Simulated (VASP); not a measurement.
# Cu in VASP: further runs

Runs on Cu. Level: PBE. Tasks: single point.

Program: VASP 6.6.1. These are calculated values, not measurements. Logs are shortened: lines on timing, memory, paths and dates and some standing lists are left out, and cuts for length are marked.

## (1) The cell of the first run

The cell holds a slab with vacuum, 3 atoms: a = 2.556 Å, b = 2.556 Å, c = 10.174 Å, α = 90.00°, β = 90.00°, γ = 60.00°.

## (2) Single point, PBE

The input, INCAR:

```
SYSTEM = Cu
PREC     = Accurate       ! precision mode
ENCUT    = 520            ! plane-wave cutoff, eV
EDIFF    = 1E-6           ! SCF threshold, eV
ISMEAR   = -1             ! smearing method
SIGMA    = 0.1            ! smearing width, eV
LREAL    = .FALSE.        ! projectors in reciprocal space
LASPH    = .TRUE.         ! aspherical terms in the spheres
NELM     = 100            ! most SCF steps
ALGO     = Normal         ! electronic algorithm
ISIF     = 2              ! what is computed and relaxed
LWAVE    = .FALSE.        ! write WAVECAR
LCHARG   = .TRUE.         ! write CHGCAR
LDIPOL   = .TRUE.       
IDIPOL   = 3            
DIPOL    = 0.5 0.5 0.500
GGA      = PE             ! functional
LELF     = .TRUE.         ! ELF
LVHAR    = .TRUE.       
LVACPOTAV= .TRUE.       
NBANDS   = 24             ! bands
```

The input, KPOINTS:

```
Automatic mesh
0
G
  8 8 1
  0 0 0
```

The input, POSCAR:

```
Cu
1.0
    2.5561910140      0.0000000000      0.0000000000
    1.2780955070      2.2137263550      0.0000000000
    0.0000000000      0.0000000000     10.1742424462
Cu
3
Direct
    0.0000000000      0.0000000000      0.2948622481
    0.3333333333      0.3333333333      0.5000000000
    0.6666666667      0.6666666667      0.7051377519
```

Potentials or basis: VASP PAW PBE potentials, release 64 (Cu).

On the command line:

```bash
cat potpaw_PBE.64/Cu/POTCAR > POTCAR
mpirun -np 1 vasp_std > vasp.out
```

OUTCAR:

```text
SYSTEM = Cu
   PREC = Accurate
   ENCUT = 520
   EDIFF = 1E-6
   ISMEAR = -1
   LREAL = .FALSE.
   LASPH = .TRUE.
   NELM = 100
   ISIF = 2
   GGA = PE

 ion  position               nearest neighbor table
   1  0.000  0.000  0.295-   2 2.56   2 2.56   2 2.56
   2  0.333  0.333  0.500-   3 2.56   1 2.56   3 2.56   1 2.56   1 2.56   3 2.56
   3  0.667  0.667  0.705-   2 2.56   2 2.56   2 2.56

  LATTYP: Found a hexagonal cell.
 ALAT       =     2.5561910140
 C/A-ratio  =     3.9802355891

  Lattice vectors:

 A1 = (  -1.2780955070,  -2.2137263550,   0.0000000000)
 A2 = (   2.5561910140,   0.0000000000,   0.0000000000)
 A3 = (   0.0000000000,   0.0000000000,  10.1742424462)

Analysis of symmetry for initial positions (statically):
=====================================================================
 Subroutine PRICEL returns:
 Original cell was already a primitive cell.

 Routine SETGRP: Setting up the symmetry group for a
 hexagonal supercell.

 Subroutine GETGRP returns: Found 12 space group operations
 (whereof  6 operations were pure point group operations)
 out of a pool of 24 trial point group operations.

The static configuration has the point symmetry C_3v.
 The point group associated with its full space group is D_3d.

Analysis of symmetry for dynamics (positions and initial velocities):
=====================================================================
 Subroutine PRICEL returns:
 Original cell was already a primitive cell.

 Routine SETGRP: Setting up the symmetry group for a
 hexagonal supercell.

 Subroutine GETGRP returns: Found 12 space group operations
 (whereof  6 operations were pure point group operations)
 out of a pool of 24 trial point group operations.

The dynamic configuration has the point symmetry C_3v.
 The point group associated with its full space group is D_3d.

 Subroutine INISYM returns: Found 12 space group operations
 (whereof  6 operations are pure point group operations),
 and found     1 'primitive' translations

----------------------------------------------------------------------------------------

                                     Primitive cell

  volume of cell :      57.5731

  direct lattice vectors                    reciprocal lattice vectors
     2.556191014  0.000000000  0.000000000     0.391207071 -0.225863508  0.000000000
     1.278095507  2.213726355  0.000000000     0.000000000  0.451727016  0.000000000
     0.000000000  0.000000000 10.174242446     0.000000000  0.000000000  0.098287416

  length of vectors
     2.556191014  2.556191014 10.174242446     0.451727016  0.451727016  0.098287416
[... 70 lines left out ...]
   EDIFFG = 0.1E-04   stopping-criterion for IOM
   NSW    =      0    number of steps for IOM
   IBRION =     -1    ionic relax: 0-MD 1-quasi-New 2-CG
   NFREE  =      0    steps in history (QN), initial steepest desc. (CG)
   ISIF   =      2    stress and relaxation
   ISYM   =      2    0-nonsym 1-usesym 2-fastsym
   POTIM  = 0.5000    time-step for ionic-motion
   TEBEG  =    0.0;   TEEND  =   0.0 temperature during run
   PSTRESS=    0.0 pullay stress
   NELECT =      33.0000    total number of electrons
   NUPDOWN=      -1.0000    fix difference up-down
   EMIN   =  10.00;   EMAX   =-10.00  energy-range for DOS
   EFERMI =   0.00;   METHOD = LEGACY
   ISMEAR =    -1;   SIGMA  =   0.10  broadening in eV -4-tet -1-fermi 0-gaus
   EFERMI_NEDOS =   21; number of points for ismear=-14 and -15
   IALGO  =     38    algorithm
   IMIX   =      4    mixing-type and parameters
     AMIX     =   0.40;   BMIX     =  1.00
     AMIX_MAG =   1.60;   BMIX_MAG =  1.00
  volume/ion in A,a.u.               =      19.19       129.51
  Fermi-wavevector in a.u.,A,eV,Ry     =   1.359898  2.569835 25.161565  1.849323
  Thomas-Fermi vector in A             =   2.486607
   LORBIT       =      0    0 simple, 1 ext, 2 COOP (PROOUT), +10 PAW based schemes
   GGA     = PE    functional components
   LHFCALC =     F    Hartree Fock is set to
   AEXX    =    0.0000 exact exchange contribution
   IVDW    =     0    specifies the selected vdW correction
   LEPSILON=     F    determine dielectric tensor
   LRPA    =     F    only Hartree local field effects (RPA)
 non-spin polarized calculation
  energy-cutoff  :      520.00
  volume of cell :       57.57
 maximum number of plane-waves:      1573
   NGX =  9   NGY =  9   NGZ = 37

 dipolmoment           0.000000      0.000000      0.000000 electrons x Angstroem

 number of electron      32.9999989 magnetization

 dipolmoment           0.000000      0.000000     -0.000001 electrons x Angstroem

 Free energy of the ion-electron system (eV)
  ---------------------------------------------------
  ext. energy  EPLUGINS =         0.00000000
  ---------------------------------------------------
  free energy    TOTEN  =       -10.27669809 eV

  energy without entropy =      -10.21351147  energy(sigma->0) =      -10.24510478

 E-fermi :   2.9126     XC(G=0):  -9.1651

 val. band max:        2.9097343231   @ k =   0.5000   0.1250   0.0000
 cond. band min:       2.9208646453   @ k =   0.5000   0.2500   0.0000
 fundamental gap:      0.0111303222
 Fermi energy:         2.9125598590

 k-point     1 :       0.0000    0.0000    0.0000
  band No.  band energies     occupation
      1      -5.6757      2.00000
      2      -3.7086      2.00000
      3      -2.2309      2.00000
      4      -0.0729      2.00000
      5      -0.0267      2.00000
      6      -0.0267      2.00000
[... 259 lines left out ...]
     23      11.4250      0.00000
     24      13.4968      0.00000

------------------------ aborting loop because EDIFF is reached ----------------------------------------

  FORCE on cell =-STRESS in cart. coord.  units (eV):
  Direction    XX          YY          ZZ          XY          YZ          ZX
  --------------------------------------------------------------------------------------
  -------------------------------------------------------------------------------------
  Total       -0.6995506     -0.6995506     -0.1744056      0.0000000      0.0000000      0.0000000
  in kB      -19.4675094    -19.4675094     -4.8534635      0.0000000      0.0000000      0.0000000
  external PRESSURE =     -14.5961608 kB  Pullay stress =       0.0000000 kB

 VOLUME and BASIS-vectors are now :
 -----------------------------------------------------------------------------
  energy-cutoff  :      520.00
  volume of cell :       57.57
      direct lattice vectors                 reciprocal lattice vectors
     2.556191014  0.000000000  0.000000000     0.391207071 -0.225863508  0.000000000
     1.278095507  2.213726355  0.000000000     0.000000000  0.451727016  0.000000000
     0.000000000  0.000000000 10.174242446     0.000000000  0.000000000  0.098287416

 POSITION                                       TOTAL-FORCE (eV/Angst)
 -----------------------------------------------------------------------------------
      0.00000      0.00000      3.00000         0.000000      0.000000      0.000032
      1.27810      0.73791      5.08712        -0.000000     -0.000000     -0.000000
      2.55619      1.47582      7.17424        -0.000000     -0.000000     -0.000032
 -----------------------------------------------------------------------------------
    total drift:                               -0.000000     -0.000000     -0.000217

  FREE ENERGIE OF THE ION-ELECTRON SYSTEM (eV)
  ---------------------------------------------------
  free  energy   TOTEN  =       -10.2766980870 eV

  energy  without entropy=      -10.2135114673  energy(sigma->0) =      -10.24510478
```

stdout:

```text
POSCAR found type information on POSCAR Cu
 POSCAR found :  1 types and       3 ions
 scaLAPACK will be used
 LDA part: xc-table for (Slater+PW92), standard interpolation
 POSCAR, INCAR and KPOINTS ok, starting setup
 FFT: planning ... GRIDC
[... 44 lines left out ...]
|           W    W  A    A  R    R  N    N  II  N    N   GGGG   !!!           |
|                                                                             |
|     Did not find any points to average over, which means that no vacuum     |
|     field-free region was found. Please increase the size of  your cell     |
|     in the dimension of the dipole correction to obtain accurate            |
|     workfunction values.                                                    |
|                                                                             |
 -----------------------------------------------------------------------------
```

Wall time 21 s (1 thread of Intel Xeon 6975P-C, shared host); peak memory 0.17 GiB.

Results:

```yaml
Free_energy: -10.2767 eV
```

## (3) Single point, PBE

This run uses another cell than the first one, of 22.96 Å³/atom, 1.197 times its volume.

The input, INCAR:

```
ALGO = Normal ; DIPOL = 0.5 0.5 0.500
EDIFF = 1E-6 ; ENCUT = 520
GGA = PE ; IDIPOL = 3
ISIF = 2 ; ISMEAR = -1
LASPH = T ; LCHARG = F
LDIPOL = T ; LREAL = F
LWAVE = F ; NBANDS = 24
NELM = 80 ; PREC = Accurate
SIGMA = 0.1
```

The input, KPOINTS:

```
k-points
0
Gamma
  8 8 1
```

The input, POSCAR:

```
Cu
1.0
    2.5561910140      0.0000000000      0.0000000000
    1.2780955070      2.2137263550      0.0000000000
    0.0000000000      0.0000000000     12.1742424462
Cu
3
Direct
    0.0000000000      0.0000000000      0.3285625383
    0.3333333333      0.3333333333      0.5000000000
    0.6666666667      0.6666666667      0.6714374617
```

Potentials or basis: VASP PAW PBE potentials, release 64 (Cu).

On the command line:

```bash
cat potpaw_PBE.64/Cu/POTCAR > POTCAR
mpirun -np 1 vasp_std > vasp.out
```

Wall time 24 s (1 thread of Intel Xeon 6975P-C, shared host); peak memory 0.18 GiB.

It converged, with:

- Free energy: -10.2628 eV
- Largest force: 0.022 eV/Å

Forces on the atoms (eV/Å):
```
Cu   0.000  0.000  0.022
Cu   0.000  0.000  0.000
Cu   0.000  0.000 -0.022
```

Levels at points of the mesh, in eV from the Fermi level:
| k point | band 15 | band 16 | band 17 | band 18 | band 19 | band 20 |
| --- | --- | --- | --- | --- | --- | --- |
| (0.00, 0.00, 0.00) | -1.83 | -1.61 | -1.61 | -1.53 | -0.04 | 3.94 |
| (0.50, 0.00, 0.00) | -1.37 | 0.06 | 1.17 | 1.59 | 4.50 | 5.66 |

## (4) Single point, PBE

This run uses another cell than the first one, of 26.74 Å³/atom, 1.393 times its volume.

The input, INCAR:

```
SYSTEM = Cu
PREC = Accurate
ENCUT = 520
EDIFF = 1E-6
ISMEAR = -1
SIGMA = 0.1
LREAL = .FALSE.
LASPH = .TRUE.
NELM = 80
ALGO = Normal
ISIF = 2
LWAVE = .FALSE.
LCHARG = .FALSE.
LDIPOL = .TRUE.
IDIPOL = 3
DIPOL = 0.5 0.5 0.500
GGA = PE
NBANDS = 24
```

The input, KPOINTS:

```
Automatic mesh
0
G
  8 8 1
  0 0 0
```

The input, POSCAR:

```
Cu
1.0
    2.5561910140      0.0000000000      0.0000000000
    1.2780955070      2.2137263550      0.0000000000
    0.0000000000      0.0000000000     14.1742424462
Cu
3
Direct
    0.0000000000      0.0000000000      0.3527525382
    0.3333333333      0.3333333333      0.5000000000
    0.6666666667      0.6666666667      0.6472474618
```

On the command line:

```bash
cat potpaw_PBE.64/Cu/POTCAR > POTCAR
mpirun -np 1 vasp_std > vasp.out
```

Wall time 30 s (1 thread of Intel Xeon 6975P-C, shared host); peak memory 0.19 GiB.

The run converged. Its results:

```yaml
Free_energy: -10.2618 eV
Largest_force: 0.023 eV/Å
```

Forces in eV/Å, atoms in the order of the input:
```
Cu   0.000  0.000  0.023
Cu   0.000  0.000  0.000
Cu   0.000  0.000 -0.023
```

Levels at points of the mesh, in eV from the Fermi level:
```
           k point  band 14  band 15  band 16  band 17  band 18  band 19  band 20  band 21
(0.00, 0.00, 0.00)    -1.83    -1.83    -1.61    -1.61    -1.52    -0.07     3.98     5.66
(0.50, 0.00, 0.00)    -1.38    -1.37     0.06     1.17     1.59     4.50     5.66     6.46
```

## (5) Single point, PBE

This run uses another cell than the first one, of 32.39 Å³/atom, 1.688 times its volume.

The input, INCAR:

```
PREC = Accurate
ENCUT = 520
EDIFF = 1E-6
ISMEAR = -1
SIGMA = 0.1
LREAL = F
LASPH = T
NELM = 80
ALGO = Normal
ISIF = 2
LWAVE = F
LCHARG = F
LDIPOL = T
IDIPOL = 3
DIPOL = 0.5 0.5 0.500
GGA = PE
NBANDS = 24
```

The input, KPOINTS:

```
Automatic mesh
0
Gamma
  8 8 1
```

The input, POSCAR:

```
Cu
1.0
    2.5561910140      0.0000000000      0.0000000000
    1.2780955070      2.2137263550      0.0000000000
    0.0000000000      0.0000000000     17.1742424462
Cu
3
Direct
    0.0000000000      0.0000000000      0.3784737534
    0.3333333333      0.3333333333      0.5000000000
    0.6666666667      0.6666666667      0.6215262466
```

On the command line:

```bash
cat potpaw_PBE.64/Cu/POTCAR > POTCAR
mpirun -np 1 vasp_std > vasp.out
```

It took 41 s on 1 thread of Intel Xeon 6975P-C, shared host; peak memory 0.21 GiB.

Results (log left out):

* Free energy: -10.2623 eV
* Largest force: 0.024 eV/Å

Forces on the atoms (eV/Å):
```
Cu   0.000  0.000  0.024
Cu   0.000  0.000  0.000
Cu   0.000  0.000 -0.024
```

Levels at points of the mesh, in eV from the Fermi level:
| k point | band 14 | band 15 | band 16 | band 17 | band 18 | band 19 | band 20 | band 21 |
| --- | --- | --- | --- | --- | --- | --- | --- | --- |
| (0.00, 0.00, 0.00) | -1.83 | -1.83 | -1.61 | -1.61 | -1.52 | -0.07 | 4.13 | 4.94 |
| (0.50, 0.00, 0.00) | -1.38 | -1.37 | 0.06 | 1.17 | 1.59 | 4.50 | 5.66 | 6.46 |

## (6) Single point, PBE

This run uses another cell than the first one, of 38.05 Å³/atom, 1.983 times its volume.

The input, INCAR:

```
ALGO = Normal
DIPOL = 0.5 0.5 0.500
EDIFF = 1E-6
ENCUT = 520
GGA = PE
IDIPOL = 3
ISIF = 2
ISMEAR = -1
LASPH = True
LCHARG = False
LDIPOL = True
LREAL = False
LWAVE = False
NBANDS = 24
NELM = 100
PREC = Accurate
SIGMA = 0.1
```

The input, KPOINTS:

```
k-points
0
Gamma
  8 8 1
```

The input, POSCAR:

```
Cu
1.0
    2.5561910140      0.0000000000      0.0000000000
    1.2780955070      2.2137263550      0.0000000000
    0.0000000000      0.0000000000     20.1742424462
Cu
3
Direct
    0.0000000000      0.0000000000      0.3965452493
    0.3333333333      0.3333333333      0.5000000000
    0.6666666667      0.6666666667      0.6034547507
```

Potentials or basis: VASP PAW PBE potentials, release 64 (Cu).

On the command line:

```bash
cat potpaw_PBE.64/Cu/POTCAR > POTCAR
mpirun -np 1 vasp_std > vasp.out
```

OUTCAR:

```text
EDIFF = 1E-6
   ENCUT = 520
   GGA = PE
   ISIF = 2
   ISMEAR = -1
   LASPH = True
   LREAL = False
   NELM = 100
   PREC = Accurate

 ion  position               nearest neighbor table
   1  0.000  0.000  0.397-   2 2.56   2 2.56   2 2.56
   2  0.333  0.333  0.500-   3 2.56   1 2.56   3 2.56   1 2.56   1 2.56   3 2.56
   3  0.667  0.667  0.603-   2 2.56   2 2.56   2 2.56

  LATTYP: Found a hexagonal cell.
 ALAT       =     2.5561910140
 C/A-ratio  =     7.8923063011

  Lattice vectors:

 A1 = (  -1.2780955070,  -2.2137263550,   0.0000000000)
 A2 = (   2.5561910140,   0.0000000000,   0.0000000000)
 A3 = (   0.0000000000,   0.0000000000,  20.1742424462)

Analysis of symmetry for initial positions (statically):
=====================================================================
 Subroutine PRICEL returns:
 Original cell was already a primitive cell.

 Routine SETGRP: Setting up the symmetry group for a
 hexagonal supercell.

 Subroutine GETGRP returns: Found 12 space group operations
 (whereof  6 operations were pure point group operations)
 out of a pool of 24 trial point group operations.

[... 154 lines left out ...]
 val. band max:       -0.8952361824   @ k =   0.5000   0.1250   0.0000
 cond. band min:      -0.8837620646   @ k =   0.5000   0.2500   0.0000
 fundamental gap:      0.0114741178
 Fermi energy:        -0.8845032967

 k-point     1 :       0.0000    0.0000    0.0000
  band No.  band energies     occupation
      1      -9.4767      2.00000
      2      -7.5199      2.00000
      3      -6.0335      2.00000
      4      -3.8822      2.00000
      5      -3.8296      2.00000
      6      -3.8296      2.00000
[... 259 lines left out ...]
     23       7.6027      0.00000
     24       9.4905      0.00000

------------------------ aborting loop because EDIFF is reached ----------------------------------------

 vacuum level on the upper side and lower side of the slab       (xc-potential included)        -0.147        -0.147

  FORCE on cell =-STRESS in cart. coord.  units (eV):
  Direction    XX          YY          ZZ          XY          YZ          ZX
  --------------------------------------------------------------------------------------
  -------------------------------------------------------------------------------------
  Total       -0.7694542     -0.7694542     -0.1224167      0.0000000      0.0000000      0.0000000
  in kB      -10.7988843    -10.7988843     -1.7180539      0.0000000      0.0000000      0.0000000
  external PRESSURE =      -7.7719408 kB  Pullay stress =       0.0000000 kB

 VOLUME and BASIS-vectors are now :
 -----------------------------------------------------------------------------
  energy-cutoff  :      520.00
  volume of cell :      114.16
      direct lattice vectors                 reciprocal lattice vectors
     2.556191014  0.000000000  0.000000000     0.391207071 -0.225863508  0.000000000
     1.278095507  2.213726355  0.000000000     0.000000000  0.451727016  0.000000000
     0.000000000  0.000000000 20.174242446     0.000000000  0.000000000  0.049568156

 POSITION                                       TOTAL-FORCE (eV/Angst)
 -----------------------------------------------------------------------------------
      0.00000      0.00000      8.00000         0.000000      0.000000      0.023485
      1.27810      0.73791     10.08712         0.000000     -0.000000      0.000000
      2.55619      1.47582     12.17424        -0.000000     -0.000000     -0.023485
 -----------------------------------------------------------------------------------
    total drift:                                0.000000      0.000000     -0.000325

  FREE ENERGIE OF THE ION-ELECTRON SYSTEM (eV)
  ---------------------------------------------------
  free  energy   TOTEN  =       -10.2627659639 eV

  energy  without entropy=      -10.1990311415  energy(sigma->0) =      -10.23089855

 vacuum level on the upper side and lower side of the slab         3.795         3.795
```

stdout:

```text
POSCAR found type information on POSCAR Cu
 POSCAR found :  1 types and       3 ions
 scaLAPACK will be used
 LDA part: xc-table for (Slater+PW92), standard interpolation
 POSCAR, INCAR and KPOINTS ok, starting setup
 FFT: planning ... GRIDC
 FFT: planning ... GRID_SOFT
 FFT: planning ... GRID
 WAVECAR not read
 entering main loop
```

Run time: 51 s. Hardware: 1 thread of Intel Xeon 6975P-C, shared host; peak memory 0.23 GiB.

What came out:

```
Free energy   : -10.2628 eV
Largest force : 0.023 eV/Å
```

Forces in eV/Å, atoms in the order of the input:
```
Cu   0.000  0.000  0.023
Cu   0.000  0.000  0.000
Cu   0.000  0.000 -0.023
```

Levels at points of the mesh, in eV from the Fermi level:
| k point | band 14 | band 15 | band 16 | band 17 | band 18 | band 19 | band 20 | band 21 |
| --- | --- | --- | --- | --- | --- | --- | --- | --- |
| (0.00, 0.00, 0.00) | -1.83 | -1.83 | -1.61 | -1.61 | -1.52 | -0.07 | 4.20 | 4.72 |
| (0.50, 0.00, 0.00) | -1.38 | -1.37 | 0.06 | 1.17 | 1.59 | 4.50 | 5.66 | 6.46 |

## (7) Summary

```csv
cell,gap on the mesh (eV),largest force (eV/Å)
"a = 2.556, b = 2.556, c = 10.174 Å, angles 90.0, 90.0, 60.0°, 3 atoms",none,-
"a = 2.556, b = 2.556, c = 12.174 Å, angles 90.0, 90.0, 60.0°, 3 atoms",none,0.02
"a = 2.556, b = 2.556, c = 14.174 Å, angles 90.0, 90.0, 60.0°, 3 atoms",none,0.02
"a = 2.556, b = 2.556, c = 17.174 Å, angles 90.0, 90.0, 60.0°, 3 atoms",none,0.02
"a = 2.556, b = 2.556, c = 20.174 Å, angles 90.0, 90.0, 60.0°, 3 atoms",none,0.02
```

Alike in all rows: task single point; level PBE; potentials or basis VASP PAW PBE potentials, release 64 (Cu); no spin polarisation; k mesh 8 × 8 × 1; cutoff (eV) 520; smearing fermi-dirac 0.1 eV.

Total energies depend on the potentials used, so only differences within one code and one set of settings carry meaning.

A closer look at the VASP input:

There is a warning in the output of one of the VASP runs behind these results (Cu, PBE, 8×8×1 mesh):

```
The minimum charge density times volume of the cell along the axis
of the dipole correction is larger 1E-1, which could mean that your
workfunction is not accurate as there is no field free region in
your cell. Please consider either increasing the size of your cell
along the dipole correction (vacuum dimension) or perhaps
increasing the precision of your calculation.
```

The vacuum is too thin. The density hasn't died away where the dipole correction puts its step in the potential, so the correction isn't reliable.

The run was repeated with 8 Å more vacuum around the slab, and nothing else changed.

The warning no longer appears.

|  | first run | second run |
| --- | --- | --- |
| energy per atom, σ → 0 (eV) | -3.4150 | -3.4102 |
| largest force on an atom (eV/Å) | 0.000 | 0.023 |

With the change the energy per atom rises by 0.0048 eV. As far as this setting goes, the second run's values are the better ones. The other settings are as before, and weren't tested. A separate warning, that VASP found no points to average the vacuum level over, does appear in the second run's output, so the level should be checked against the potential. The second run is a new one, and none of those above.

Both runs used VASP 6.6.1, the later one in a build with local bug fixes that don't change this comparison. The second took 27 s on one core of an Intel Xeon 6975P-C, on a shared host.
